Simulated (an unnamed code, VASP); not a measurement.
**YTaSe3 in VASP and in the unnamed code**

File INCAR:

```
SYSTEM = YTaSe3
ALGO     = Normal         ! electronic algorithm
EDIFF    = 1E-7           ! SCF threshold, eV
EDIFFG   = -0.01          ! ionic threshold
ENCUT    = 500            ! plane-wave cutoff, eV
GGA      = PE             ! functional
GGA_COMPAT= .False.      
IBRION   = 2              ! ionic algorithm
ISIF     = 3              ! what is computed and relaxed
ISMEAR   = 0              ! smearing method
LASPH    = .True.         ! aspherical terms in the spheres
LCHARG   = .False.        ! write CHGCAR
LREAL    = .False.        ! projectors in reciprocal space
LWAVE    = .False.        ! write WAVECAR
NELM     = 120            ! most SCF steps
NELMIN   = 4            
NSW      = 100            ! ionic steps
PREC     = Accurate       ! precision mode
SIGMA    = 0.1            ! smearing width, eV
```

File KPOINTS:

```
k-points
0
Gamma
  8 8 8
  0 0 0
```

Contents of POSCAR:

```
YTaSe3
1.0
    5.0173583375      0.0000000000      0.0000000000
    0.0000000000      5.0173583375      0.0000000000
    0.0000000000      0.0000000000      5.0173583375
Y Ta Se
1 1 3
Direct
    0.5000000000      0.5000000000      0.5000000000
    0.0000000000      0.0000000000      0.0000000000
    0.5000000000      0.0000000000      0.0000000000
    0.0000000000      0.5000000000      0.0000000000
    0.0000000000      0.0000000000      0.5000000000
```

Input for the unnamed code:

```yaml
crystal:
  lattice:
    - [5.0173583375, 0.0, 0.0]
    - [0.0, 5.0173583375, 0.0]
    - [0.0, 0.0, 5.0173583375]
  atoms:
    - { symbol: "Y", position: [0.5, 0.5, 0.5] }
    - { symbol: Ta, position: [0.0, 0.0, 0.0] }
    - { symbol: Se, position: [0.5, 0.0, 0.0] }
    - { symbol: Se, position: [0.0, 0.5, 0.0] }
    - { symbol: Se, position: [0.0, 0.0, 0.5] }
basis:
  ecutwfc: 420
kpoints:
  mp_grid: { grid: [8, 8, 8] }
hamiltonian:
  xc: pbe
scf:
  occupations: { method: gaussian, width: 0.1 }
output:
  forces: true
  stress: true
  eigenvalues: true
  write_density: true
  write_potential: true
  elf: true
  volumetric_format: npy
relax:
  adjacent_minimum: "off"
  f_tol: 0.01
  max_steps: 80
  cell: { stress_tol: 0.05 }
```

Alike in both runs: task relaxation of cell and atoms; functional PBE; k mesh 8 × 8 × 8; occupations gaussian, width 0.1 eV; no spin polarisation.

|  | VASP | unnamed code |
| --- | --- | --- |
| version | VASP 6.6.1 | unnamed code |
| potentials or method | VASP PAW PBE potentials, release 64 (Y_sv, Ta_pv, Se), cutoff 500 eV | scalar-relativistic, plane waves, PAW |
| valence electrons in the cell | 40 | 72 |

```tsv
	VASP	unnamed code	unnamed code less VASP
gap on the k mesh at the Fermi level, each at its own relaxed structure (eV)	none	none	-
relaxed volume (Å³/atom)	25.19	25.13	-0.052
relaxed length of the cell vector where the two differ most in proportion (Å)	5.012	5.009	-0.0035
```

A gap of «none» marks a metal or a gap that the smearing closes. VASP's potentials hold 40 valence electrons a cell and the unnamed code's 72, so a difference there can come from the potentials and not from the codes.

Neither program's run includes spin-orbit coupling. Noted on VASP's run: too few bands were computed for a metal, which may touch its energy and stress.

Cost of the runs:

- unnamed code: 28 s of wall time on 1 thread of an Intel Xeon 6975P-C (Granite Rapids), started by `dft run input.yaml --threads 1 --pin off --max-ram 2048MiB --backend cpu --events-out ev --progress --plain --runs-dir out`.

Each run was timed once on a host shared with other jobs, which can slow it. The unnamed code's time covers its whole relaxation, of 4 steps. The unnamed code was a development build.

Follow-up:

The output of the VASP run above holds a warning:

```
Your highest band is occupied at some k-points! Unless you are
performing a calculation for an insulator or semiconductor, without
unoccupied bands, you have included TOO FEW BANDS!! Please increase
the parameter NBANDS in file INCAR to ensure that the highest band
is unoccupied at all k-points. It is always recommended to include
a few unoccupied bands to accelerate the convergence of
molecular-dynamics runs (even for insulators or semiconductors),
since the presence of unoccupied bands improves wavefunction
prediction and helps to suppress 'band-crossings'.
```

With 24 bands the highest one wasn't always empty. A run without an empty band can't tell whether further states should be occupied, and if they should, its results are off.

So the calculation was run again with this line in the INCAR, all else as before:

```
NBANDS = 34
```

The warning no longer appears.

|  | first run | second run |
| --- | --- | --- |
| relaxed volume per atom (Å³) | 25.19 | 25.18 |
| relaxed length of the first cell vector (Å) | 5.012 | 5.012 |

Here the values hardly move, which could only be known by checking.

Both runs used VASP 6.6.1, the later one in a build with local bug fixes.
